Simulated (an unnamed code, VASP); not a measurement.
# Cross-check of ZrTeSe between VASP and the unnamed code, part 3 of 3

One calculation is typed for both programs; each brings its own data sets. How far apart do they land? The cell is taken from a series of runs on this material, whose earlier steps may have relaxed, scaled, displaced or heated it; both programs get it as it stands.

VASP 6.6.1 and the unnamed code.

So far: Set-up; the unnamed code: zone-centre phonons, PBE, pair 1; VASP: zone-centre phonons, PBE, pair 1; Side by side.

### 5. The unnamed code: zone-centre phonons, PBE, pair 2

Level of this step: the unnamed code beside VASP: Kohn-Sham DFT, plane waves, PBE (unnamed code).

Second derivatives magnify differences that forces hide, and they need a tight electronic threshold.

The cell is taken from a series of runs on this material, whose earlier steps may have relaxed, scaled, displaced or heated it; both programs get it as it stands.

The input, input.yaml:

```yaml
crystal:
  lattice:
    - [4.0834317891, 0.0, 0.0]
    - [-2.0417158946, 3.3679577751, 0.0]
    - [0.0, 0.0, 30.0]
  atoms:
    - { symbol: Zr, position: [-0.0013693658, -0.0027387316, 0.3368838432] }
    - { symbol: Se, position: [0.3380161661, 0.6760323321, 0.3844367705] }
    - { symbol: Te, position: [0.6633531997, 0.3267063995, 0.275346053] }
  periodic: [true, true, false]
kpoints:
  mp_grid: { grid: [12, 12, 1] }
hamiltonian:
  xc: pbe
  pseudopotentials: { kind: paw, paw: { folder: soft_1 } }
scf:
  occupations: { method: methfessel_paxton, width: 0.2 }
output:
  eigenvalues: true
phonons:
  method: dfpt
```

Started as:

```
dft run input.yaml --threads 4 --pin off --max-ram 16384MiB --backend cpu --events-out ev --progress --plain --runs-dir out
```

Numbers of over 12 decimals in the logs are rounded to 6 here.

The log of the run:

```text
[...]
Crystal: 3 atoms, lattice volume = 412.585 Å³
Basis set: ecut = 420 eV, 8105 PW (Γ), exchange–correlation on 60×60×432 points (8 copies of the dense FFT grid, shifted against one another)
Bands: 27, of which v1, the nominal top of the filled ones, is band 22 counted from 1 (21 counted from 0)
Symmetry: 2 space group operations
k-points: 43 of 144 (time reversal used)
[...]
k-point 2: bands = [... 18 lower, -7.9726, -6.5134, -5.9430, -5.8550, -4.3074, -3.7481, -3.3381, -2.0019, ... 1 higher]
  k-point 42: bands = [... 18 lower, -8.0436, -7.6038, -7.1905, -6.6388, -3.9358, -3.4384, -3.2478, -1.9109, ... 1 higher]
[...]
ASR residual: 5.410e-5 → 0.000e0 eV/Å²; symmetrization residual: 4.381e-5 eV/Å²
  ASR residual per site (eV/Å²): 5.41e-5 2.49e-5 3.98e-5
  Γ frequencies (cm⁻¹): 0.00 0.00 0.00 84.05 87.53 133.99 135.16 150.17 223.81
[...]
[key lines of the parts left out:]
SCF converged after 13 iterations
Free energy (F): -16636.320807 eV
Fermi energy:    -4.899032 eV
```

The job ended after 2.7 min (4 threads of Arm Neoverse V2, shared host; peak memory 2 GiB).

### 6. VASP: zone-centre phonons, PBE, pair 2

The same cell, functional, mesh and smearing now go to VASP, with its own data sets.

The input, INCAR:

```
SYSTEM = ZrTeSe
PREC = Accurate
ENCUT = 500
EDIFF = 1E-08
NELM = 120
ISMEAR = 1
SIGMA = 0.2
LREAL = .FALSE.
ALGO = Normal
GGA = PE
NBANDS = 18
LASPH = .TRUE.
LORBIT = 11
LWAVE = .FALSE.
LCHARG = .FALSE.
ISIF = 2
LDIPOL = .TRUE.
IDIPOL = 3
DIPOL = 0.5 0.5 0.332
LVHAR = .TRUE.
IBRION = 8
GGA_COMPAT = .FALSE.
NELMDL = -8
KPAR = 2
```

The input, POSCAR:

```
ZrTeSe
1.0
    4.0834317891      0.0000000000      0.0000000000
   -2.0417158946      3.3679577751      0.0000000000
    0.0000000000      0.0000000000     30.0000000000
Zr Se Te
1 1 1
Direct
    0.9986306342      0.9972612684      0.3368838432
    0.3380161661      0.6760323321      0.3844367705
    0.6633531997      0.3267063995      0.2753460530
```

The input, KPOINTS:

```
Automatic mesh
0
Gamma
12 12 1
0 0 0
```

PAW data sets: Zr_sv, Se and Te (PBE family, release 64).

Started as:

```
mpirun -np 2 vasp_std
```

The log of the run:

```text
[... set-up lines as in an earlier step ...]
 entering main loop
       N       E                     dE             d eps       ncg     rms          rms(c)
DAV:   1     0.174266665430E+03    0.17427E+03   -0.90407E+03  1932   0.902E+02
DAV:   2     0.172141605371E+01   -0.17255E+03   -0.16846E+03  2142   0.204E+02
DAV:   3    -0.186215240854E+02   -0.20343E+02   -0.20289E+02  2686   0.678E+01
DAV:   4    -0.200056451462E+02   -0.13841E+01   -0.13814E+01  2488   0.129E+01
[...]
DAV:  28    -0.184806277656E+02   -0.20720E-06   -0.55212E-10  1530   0.103E-04    0.123E-05
DAV:  29    -0.184806277895E+02   -0.23898E-07    0.10530E-09  1384   0.345E-05    0.189E-05
DAV:  30    -0.184806277970E+02   -0.74729E-08    0.11319E-09  1112   0.153E-05
   1 F= -.18480628E+02 E0= -.18481611E+02  d E =0.294965E-02
 Linear response reoptimize wavefunctions to high precision
DAV:   1    -0.184806278047E+02   -0.77519E-08    0.11265E-09  1422   0.157E-05
DAV:   2    -0.184806278047E+02    0.63665E-11    0.11473E-09  1088   0.381E-06
[...]
RMM:  14    -0.439105984412E-01    0.50102E-08    0.10339E-07  4132   0.101E-04    0.428E-06
RMM:  15    -0.439106298206E-01   -0.31379E-07   -0.95769E-08  3949   0.655E-05    0.520E-06
RMM:  16    -0.439106304221E-01   -0.60151E-09    0.53537E-08  4018   0.415E-05    0.124E-06
 first order change of Fermi-energy   0.57754E-01
 force on displaced ion       3 direction 2 :   0.000  -2.416  -0.376
 Linear response progress:
  Degree of freedom:   9/  9
       N       E                     dE             d eps       ncg     rms          rms(c)
RMM:   1    -0.857511562010E-01   -0.85751E-01   -0.39103E-02  4084   0.112E+00
RMM:   2    -0.722881856058E-01    0.13463E-01   -0.74499E-03  3276   0.398E-01    0.232E-01
RMM:   3    -0.701071541319E-01    0.21810E-02   -0.68419E-03  2874   0.254E-01    0.985E-02
RMM:   4    -0.697413009809E-01    0.36585E-03   -0.49976E-04  2818   0.110E-01    0.707E-02
[...]
RMM:  24    -0.701364218002E-01   -0.56786E-07   -0.21764E-08  3702   0.822E-06    0.159E-06
RMM:  25    -0.701364667875E-01   -0.44987E-07   -0.17875E-08  3396   0.715E-06    0.417E-07
RMM:  26    -0.701364733923E-01   -0.66048E-08   -0.17903E-08  3133   0.614E-06    0.186E-07
 first order change of Fermi-energy  -0.48911E+00
 force on displaced ion       3 direction 3 :   0.000  -0.412  -1.771
 Linear response finished
```

Parts of OUTCAR (step 6):

```text
  Total       -1.9046033     -0.3948732      0.0323988      0.0000000      0.0025152     -0.0000000
  in kB       -7.3960853     -1.5333986      0.1258131      0.0000000      0.0097673     -0.0000000
  external PRESSURE =      -2.9345569 kB  Pullay stress =       0.0000000 kB

 POSITION                                       TOTAL-FORCE (eV/Angst)
 -----------------------------------------------------------------------------------
      2.04172      3.35873     10.10652         0.000000     -0.000739     -0.001164
      0.00000      2.27685     11.53310        -0.000000      0.001122      0.013657
      2.04172      1.10033      8.26038         0.000000     -0.000383     -0.012492
 -----------------------------------------------------------------------------------
    total drift:                                0.000000     -0.000038     -0.000036

[... 1 part as in an earlier step ...]

[... 1 further part left out ...]
```

### 7. Side by side

What differs besides the data sets and the points named for the pairs above, as far as they apply: the data sets hold 44 valence electrons in the unnamed code (on its PAW soft_1 files) and 24 in VASP. Total energies have different zeros and are not compared.

The two programs side by side:

```
                              quantity  unnamed   VASP  difference
frequency 1 of the sorted lists (cm⁻¹)     0.0  -139.1      +139.1
```

That frequency is where the two lists differ most. Here are all the zone-centre modes by rising frequency (cm⁻¹; imaginary ones negative). Three are rigid translations and should lie at zero:

```csv
program,modes
unnamed code,"0.0, 0.0, 0.0, 84.0, 87.5, 134.0, 135.2, 150.2, 223.8"
VASP,"-139.1, -0.2, 0.0, 84.3, 88.6, 134.7, 136.1, 149.3, 324.2"
```

Not compared: the zone-centre modes one by one (VASP has an acoustic mode far from zero). Where the cell holds vacuum, a pressure given here is an average over it and none of the material.

### 8. Outcome

```
difference in frequency 1 of the sorted lists (zone-centre phonons, PBE, pair 1) : 139 cm⁻¹
difference in frequency 1 of the sorted lists (zone-centre phonons, PBE, pair 2) : 139 cm⁻¹
```

What this shows: The difference in frequency 1 of the sorted lists is 139 cm⁻¹ (zone-centre phonons, PBE, pair 1). The data sets hold unlike numbers of valence electrons (44 in the unnamed code and 24 in VASP), so part of the differences may come from the potentials. What causes the difference of the zone-centre phonons, PBE, pair 1 pair stays open here. What causes the difference of the zone-centre phonons, PBE, pair 2 pair stays open here. Such differences can come from data sets, numerical settings and the points named under the comparisons, not from the functional's error against experiment.

### A fault in the set-up: the dipole correction in a response run

Step 3, named below, is in an earlier part.

The input of VASP's phonon run in step 3 combines linear response (IBRION = 8) with the dipole correction (LDIPOL). VASP doesn't warn of that, but in this version the combination can spoil the modes that move atoms along the normal. The modes show it: a free slab can be moved in any direction at no cost, so three of them must be zero, yet only two lie within 10 cm⁻¹ of zero.

The rerun leaves the dipole correction out. Changes to INCAR:

```diff
-LDIPOL = .TRUE.
-IDIPOL = 3
-DIPOL = 0.5 0.5 0.332
-LVHAR = .TRUE.
-KPAR = 2
+KPAR = 16
```

KPAR shares the k points among the ranks. Before and after:

| run | LDIPOL |
| --- | --- |
| first run | on |
| rerun | off |
| finite displacements | on |

The modes in cm⁻¹, with imaginary ones negative and each column sorted, so that a row need not be the same vibration throughout:

| no. | first run | rerun | finite displacements |
| --- | --- | --- | --- |
| 1 | -139.3 | -0.1 | -0.1 |
| 2 | -0.6 | -0.1 | 0.0 |
| 3 | -0.1 | 0.0 | 0.0 |
| 4 | 88.0 | 87.5 | 87.5 |
| 5 | 89.3 | 88.9 | 88.8 |
| 6 | 136.4 | 136.1 | 136.1 |
| 7 | 137.9 | 137.6 | 137.5 |
| 8 | 149.9 | 150.8 | 150.8 |
| 9 | 326.6 | 226.1 | 226.4 |

Finite displacements (IBRION = 6) are an independent check, and do work with the dipole correction. Row by row, the rerun and that check differ by at most 0.3 cm⁻¹. The first run was on 2 MPI ranks of Intel Xeon Platinum 8488C (Sapphire Rapids), shared host. The new runs used another build of VASP 6.6.1, on 16 MPI ranks of AMD EPYC (Zen 4) in a virtual machine, shared host.

Other runs of this study shared this setting, and were rerun too (modes are numbered from the lowest):

| run | quantity | first | rerun |
| --- | --- | --- | --- |
| PBE phonon run, first cell vector 4.083 Å (step 6) | mode 1 (cm⁻¹) | -139.1 | -0.1 |
|  | mode 9 (cm⁻¹) | 324.2 | 223.7 |

Row by row, the first run and the rerun differ most at no. 1 (-139.3 against -0.1 cm⁻¹) and no. 9 (326.6 against 226.1 cm⁻¹). The new values replace the first ones. The other numbers above are still those of the first settings.

[Lines on the potential files, build, host, timing and source positions are cut from VASP's logs without a mark.]

[Logs are printed without paths, hosts, clocks, repeated set-up lines and the standing remarks that a program may print on its own settings, such as how far it seeks lower states.]

[Hosts, paths, dates, database ids (printed as entryN), source tags and the programs' standing remarks are cut or masked in the printed files.]

[VASP runs that did not converge can be left out without a line of their own.]
